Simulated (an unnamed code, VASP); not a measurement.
# Cross-check of SnTe2 between VASP and the unnamed code, part 2 of 2

Aim: how closely do two programs agree when they are given the same cell, functional and k mesh? The cell is taken from a series of runs on this material, whose earlier steps may have relaxed, scaled, displaced or heated it; both programs get it as it stands.

VASP 6.6.1 and the unnamed code.

So far: Set-up; VASP: zone-centre phonons, PBE.

## (3) the unnamed code: zone-centre phonons, PBE

Level of this step: the unnamed code beside VASP: Kohn-Sham DFT, plane waves, PBE (unnamed code).

The unnamed code runs on its PAW soft_1 files.

The same cell, functional, mesh and smearing now go to the unnamed code, which takes its cutoff from its data sets.

input.yaml

```yaml
crystal:
  lattice:
    - [3.8782260957, 0.0, 0.0]
    - [-1.9391130478, 3.3586423205, 0.0]
    - [0.0, 0.0, 32.41096548]
  atoms:
    - { symbol: Sn, position: [0.3333333333, 0.6666666667, 0.3085375537] }
    - { symbol: Te, position: [0.6666666667, 0.3333333333, 0.3733281006] }
    - { symbol: Te, position: [0.6666666667, 0.3333333333, 0.2437470068] }
  periodic: [true, true, false]
kpoints:
  mp_grid: { grid: [12, 12, 1] }
hamiltonian:
  xc: pbe
  pseudopotentials: { kind: paw, paw: { folder: soft_1 } }
scf:
  occupations: { method: methfessel_paxton, width: 0.2 }
output:
  eigenvalues: true
phonons:
  method: dfpt
```

Launch:

```console
dft run input.yaml --threads 4 --pin off --max-ram 16384MiB --backend cpu --events-out ev --progress --plain --runs-dir out
```

Numbers of over 12 decimals in the logs are rounded to 6 here.

What it wrote:

```text
Warning: crystal.symmetry: narrowed to the stabiliser of the run's FFT grids — unitary ops 12 → 6. A phonons.method: dfpt run fills in the rows of the dynamical matrix that it does not solve by its symmetry operations, which is exact only for operations that map its FFT grids onto themselves: filled in by any other, the frequencies could depend on the order in which like atoms are typed, or, by more than the grids' own error, on where the crystal sits among the grids' points. Excluded: 6 operations. The run can therefore solve more perturbations, solve them on more k-points, or both, and cost more. [rest of the remark cut]
Engine: dft, aarch64-unknown-linux-gnu
Pseudopotentials: kind: paw
Pseudopotential: Sn, paw, valence charge 14, recommended cutoff 420 eV (normal), soft_1/Sn.paw
Pseudopotential: Te, paw, valence charge 16, recommended cutoff 420 eV (normal), soft_1/Te.paw
Functional definition: PBE
  parameter kappa = 0.804
  parameter beta = 0.066725
  exchange = pbe_x(kappa = kappa, mu = beta*pi^2/3)
  correlation = pbe_c(beta = beta)
Crystal: 3 atoms, lattice volume = 422.171 Å³
Basis set: ecut = 420 eV, 8341 PW (Γ), exchange–correlation on 54×54×450 points (8 copies of the dense FFT grid, shifted against one another)
Bands: 28, of which v1, the nominal top of the filled ones, is band 23 counted from 1 (22 counted from 0)
Symmetry: 12 space group operations
k-points: 43 of 144 (irreducible under 2 space group operations, time reversal used)
Non-local potential: Sn, projectors of the file, l = 0: 2, l = 1: 2, l = 2: 2, l = 3: 1
Non-local potential: Te, projectors of the file, l = 0: 2, l = 1: 2, l = 2: 2, l = 3: 1
PAW form: soft (Blöchl's): semilocal exchange-correlation on the pseudo side does not see the compensation charge
PAW one-centre angular grid: Sn, 590 points (default); XC on 64 Gauss nodes
PAW one-centre angular grid: Te, 590 points (default); XC on 64 Gauss nodes
Initial density: superposition of atomic densities (neutral atoms: chi_scale 0, normalization atom)
Initial wavefunctions: pseudopotential atomic-orbital guess
Functional: x = pbe(κ = 0.804, μ = 0.219515), c = pbe(β = 0.066725)
iter 1 solved again at ethr=5.18e-4 eV; its pass at ethr=3.10e-3 eV (dr2=2.38e-1 eV) is discarded
SCF iter   1: F=—  HF=-19984.109727 eV  |F-HF|=—  |Δ(HF+E_count)|=         —  Δρ=6.36e-3  dr2=2.42e-1  ethr=5.18e-4  ⟨swp⟩=2.0  Hψ=10119  notcnv=0
preconditioner: auto → LDOS  [metal: Δε(μ)=0.116 eV  Ē_g=8.027 eV  σ=0.200 eV  W_gap=0.47  n_scr=36 (ndim 8)  ℏωp=7.2 eV  f_vac=0.738  D(μ)=3.00/eV (n_scr^D=10)  β→1.0]
SCF iter   2: F=—  HF=-19984.056106 eV  |F-HF|=—  |Δ(HF+E_count)|=   5.36e-2  S|Δr|=    0.00e0  Δρ=2.33e-3  dr2=3.34e-2  ethr=5.18e-4  ⟨swp⟩=3.7  Hψ=2660  notcnv=0
SCF iter   3: F=—  HF=-19984.061203 eV  |F-HF|=—  |Δ(HF+E_count)|=   5.10e-3  S|Δr|=    0.00e0  Δρ=1.32e-3  dr2=1.19e-2  ethr=7.27e-5  ⟨swp⟩=2.4  Hψ=2365  notcnv=0
SCF iter   4: F=—  HF=-19984.057130 eV  |F-HF|=—  |Δ(HF+E_count)|=   4.07e-3  S|Δr|=    0.00e0  Δρ=2.30e-4  dr2=3.48e-4  ethr=2.59e-5  ⟨swp⟩=3.0  Hψ=2604  notcnv=0  defer=6
SCF iter   5: F=—  HF=-19984.057117 eV  |F-HF|=—  |Δ(HF+E_count)|=   1.34e-5  S|Δr|=    0.00e0  Δρ=4.22e-5  dr2=7.94e-6  ethr=7.55e-7  ⟨swp⟩=3.2  Hψ=2583  notcnv=0  defer=6
SCF iter   6: F=—  HF=-19984.057118 eV  |F-HF|=—  |Δ(HF+E_count)|=   1.59e-6  S|Δr|=    0.00e0  Δρ=1.39e-5  dr2=1.06e-6  ethr=1.73e-8  ⟨swp⟩=3.3  Hψ=2587  notcnv=0  defer=6
SCF iter   7: F=—  HF=-19984.057113 eV  |F-HF|=—  |Δ(HF+E_count)|=   5.23e-6  S|Δr|=    0.00e0  Δρ=3.05e-6  dr2=2.37e-8  ethr=2.31e-9  ⟨swp⟩=2.9  Hψ=2035  notcnv=0  defer=6
SCF iter   8: F=—  HF=-19984.057113 eV  |F-HF|=—  |Δ(HF+E_count)|=   1.83e-7  S|Δr|=    0.00e0  Δρ=8.35e-7  dr2=2.32e-9  ethr=5.16e-11  ⟨swp⟩=3.3  Hψ=2641  notcnv=0  defer=6
SCF iter   9: F=—  HF=-19984.057113 eV  |F-HF|=—  |Δ(HF+E_count)|=   5.07e-9  S|Δr|=    0.00e0  Δρ=2.02e-7  dr2=1.19e-10  ethr=5.04e-12  ⟨swp⟩=3.0  Hψ=2558  notcnv=0  defer=6
SCF iter  10: F=-19984.057113 eV  HF=-19984.057113 eV  |F-HF|=3.35e-10  |Δ(HF+E_count)|=   1.14e-9  S|Δr|=    0.00e0  Δρ=5.23e-8  dr2=9.96e-12  ethr=1.00e-12  ⟨swp⟩=17.5  Hψ=9773  notcnv=0
SCF 1 converged in 10 iterations: F = -19984.057113 eV  dr2 = 9.96e-12
  greatest PAW one-centre occupation: 0.998 electrons in one spin orbital (limit 2), on the Te atom at site 1 (counted from 0), in its partial waves of l = 2
DFPT response loops at Γ: preconditioner auto → none (partly filled bands, converged f_vac=0.741); β = 0.50; Broyden in place of MSR1
SCF converged after 10 iterations
Stability not checked: this state was not tested for a lower state beside it, because cold or Methfessel-Paxton smearing, or corrected tetrahedra, fill the levels in a way that the test cannot read (fill_not_monotonic; see scf.lower_state_search)
Free energy (F): -19984.057113 eV
Harris-Foulkes:  -19984.057113 eV  (|F-HF|=3.35e-10)
Internal energy: -19984.052683 eV  (E = F + TS)
E sigma→0 (E₀):  -19984.056006 eV
Entropy (-TS):   -0.004430 eV (-1.477 meV/atom)
Fermi energy:    -5.214374 eV
--- Per-component energies (eV) ---
  E_band       = -1252.143412
  E_kinetic    = 508.764381
  E_local      = -92565.017592  (includes V_loc(G=0)·N_el)
  E_nonlocal   = 275.169548
  E_hartree    = 45960.787813
  E_xc         = -369.133050
  E_vxc        = -281.655183  (∫ρ·V_xc dr)
  E_paw        = -13709.289131  (= ΣΔE_a)
  E_vpaw       = -1110.980769  (= ΣTr[D̂ρ^β])
  E_aug_tail   = 0.000465  (compensation charges beyond the density's cutoff)
  E_ewald      = 39914.664884
  E_smearing   = -0.004430  (= −TS)
  E_closure    = 0.000000  (closes the sum)
  Σ components = -19984.057113   (vs F -19984.057113, Δ=0.00e0)
--- Band table (eV; the first three rows and the last of 43) ---
  k-point 0: bands = [... 19 lower, -4.7382, -4.7382, -4.4581, -4.1952, -4.1952, -1.2335 (-1.2335°), -1.2196, -1.2196, ... 1 higher]
  k-point 1: bands = [... 19 lower, -5.5901, -4.9052, -4.7375, -4.2877, -4.0358, -1.6020 (-1.6020°), -1.1134 (-1.1134°), -0.9400, ... 1 higher]
  k-point 2: bands = [... 19 lower, -6.7505, -5.7821, -5.2913, -4.5216, -3.9880, -2.2254, -0.9587 (-0.9587°), -0.6024, ... 1 higher]
  k-point 42: bands = [... 19 lower, -8.2729, -8.1632, -6.7495, -5.8993, -5.1698, -3.2553, -1.1126, -1.0259, ... 1 higher]
  ° read free of the cell's end (the report's vacuum.weakly_bound_levels)
--- Phonons (Γ-DFPT): 6 representative perturbations + reference, on 43 of 144 k-points (Σ response iterations 23) ---
  ASR residual: 3.049e-4 → 0.000e0 eV/Å²; symmetrization residual: 8.063e-5 eV/Å²
  The last average, over the group as it would stand without the narrowing to the FFT grids, took up to 1.367e-5 eV/Å² of the zone centre's force constants
  ASR residual per site (eV/Å²): 3.05e-4 5.30e-5 8.01e-5
  Γ frequencies (cm⁻¹): 0.00 0.00 0.00 48.65 48.65 80.54 85.02 85.02 93.13
  non-analytic LO–TO correction: not included (Born effective charges unavailable; polar crystals: no LO–TO splitting at Γ)
```

The job ended after 1.7 min (4 threads of Arm Neoverse V1, shared host; peak memory 1.9 GiB).

## (4) Differences

Known differences besides the potentials themselves: the unnamed code cuts the interaction across the vacuum, VASP repeats the sheet with a dipole correction (LDIPOL); the data sets hold 46 valence electrons in the unnamed code (on its PAW soft_1 files) and 26 in VASP; the cutoff is 420 eV in the unnamed code and 500 eV in VASP. Total energies have different zeros and are not compared.

Both answers:

| quantity | unnamed code | VASP | difference |
| --- | --- | --- | --- |
| frequency 1 of the sorted lists (cm⁻¹) | 0.0 | -64.6 | +64.6 |

That frequency is where the two lists differ most. Here are all the zone-centre modes by rising frequency (cm⁻¹; imaginary ones negative). Three are rigid translations and should lie at zero:

| program | modes |
| --- | --- |
| unnamed code | 0.0, 0.0, 0.0, 48.6, 48.6, 80.5, 85.0, 85.0, 93.1 |
| VASP | -64.6, -0.2, -0.2, 48.7, 48.7, 81.0, 84.9, 84.9, 87.6 |

Not compared: the zone-centre modes one by one (VASP has an acoustic mode far from zero). Where the cell holds vacuum, a pressure given here is an average over it and none of the material.

## (5) Outcome

```json
{"difference in frequency 1 of the sorted lists (zone-centre phonons, PBE)": "65 cm⁻¹"}
```

The difference in frequency 1 of the sorted lists is 65 cm⁻¹ (zone-centre phonons, PBE). The data sets hold unlike numbers of valence electrons (46 in the unnamed code and 26 in VASP), so part of the differences may come from the potentials. What causes the difference of the zone-centre phonons, PBE pair stays open here. Such differences can come from data sets, numerical settings and the points named under the comparisons, not from the functional's error against experiment.

## Correction: the dipole correction in a response run

This part doesn't show the input or log of the run discussed here.

The input of VASP's phonon run of SnTe2 at PBE combines linear response (IBRION = 8) with the dipole correction (LDIPOL). VASP doesn't warn of that, but in this version the combination can spoil the modes that move atoms along the normal. The modes show it: a free slab can be moved in any direction at no cost, so three of them must be zero, yet only two lie within 10 cm⁻¹ of zero.

The rerun leaves the dipole correction out. Changes to INCAR:

```diff
-LDIPOL = .TRUE.
-IDIPOL = 3
-DIPOL = 0.5 0.5 0.309
-LVHAR = .TRUE.
-KPAR = 2
+KPAR = 8
```

KPAR shares the k points among the ranks. The runs side by side:

| run | LDIPOL |
| --- | --- |
| first run | on |
| rerun | off |
| finite displacements | on |

The modes in cm⁻¹, with imaginary ones negative and each column sorted, so that a row need not be the same vibration throughout:

| no. | first run | rerun | finite displacements | unnamed code, unchanged |
| --- | --- | --- | --- | --- |
| 1 | -64.6 | -0.3 | -0.2 | 0.0 |
| 2 | -0.2 | -0.2 | -0.2 | 0.0 |
| 3 | -0.2 | -0.2 | -0.1 | 0.0 |
| 4 | 48.7 | 48.7 | 48.6 | 48.6 |
| 5 | 48.7 | 48.7 | 48.6 | 48.6 |
| 6 | 81.0 | 81.0 | 81.1 | 80.5 |
| 7 | 84.9 | 84.9 | 85.0 | 85.0 |
| 8 | 84.9 | 84.9 | 85.0 | 85.0 |
| 9 | 87.6 | 94.2 | 93.9 | 93.1 |

Finite displacements (IBRION = 6) are an independent check, and do work with the dipole correction. Row by row, the rerun and that check differ by at most 0.3 cm⁻¹. The first run was on 2 MPI ranks of Intel Xeon Platinum 8375C at 2.90GHz (Ice Lake), shared host. The new runs used another build of VASP 6.6.1, on 8 MPI ranks of AMD EPYC (Zen 4) in a virtual machine, shared host.

Row by row, the first run and the rerun differ most at no. 1 (-64.6 against -0.3 cm⁻¹) and no. 9 (87.6 against 94.2 cm⁻¹). Row by row, the rerun and the unnamed code differ by at most 1.1 cm⁻¹. These values supersede the first ones. Other numbers and conclusions above still rest on the first settings, and may be off too.

[Lines on the potential files, build, host, timing and source positions are cut from VASP's logs without a mark.]

[Logs are printed without paths, hosts, clocks, repeated set-up lines and the standing remarks that a program may print on its own settings, such as how far it seeks lower states.]

[Hosts, paths, dates, database ids (printed as entryN), source tags and the programs' standing remarks are cut or masked in the printed files.]

[VASP runs that did not converge can be left out without a line of their own.]
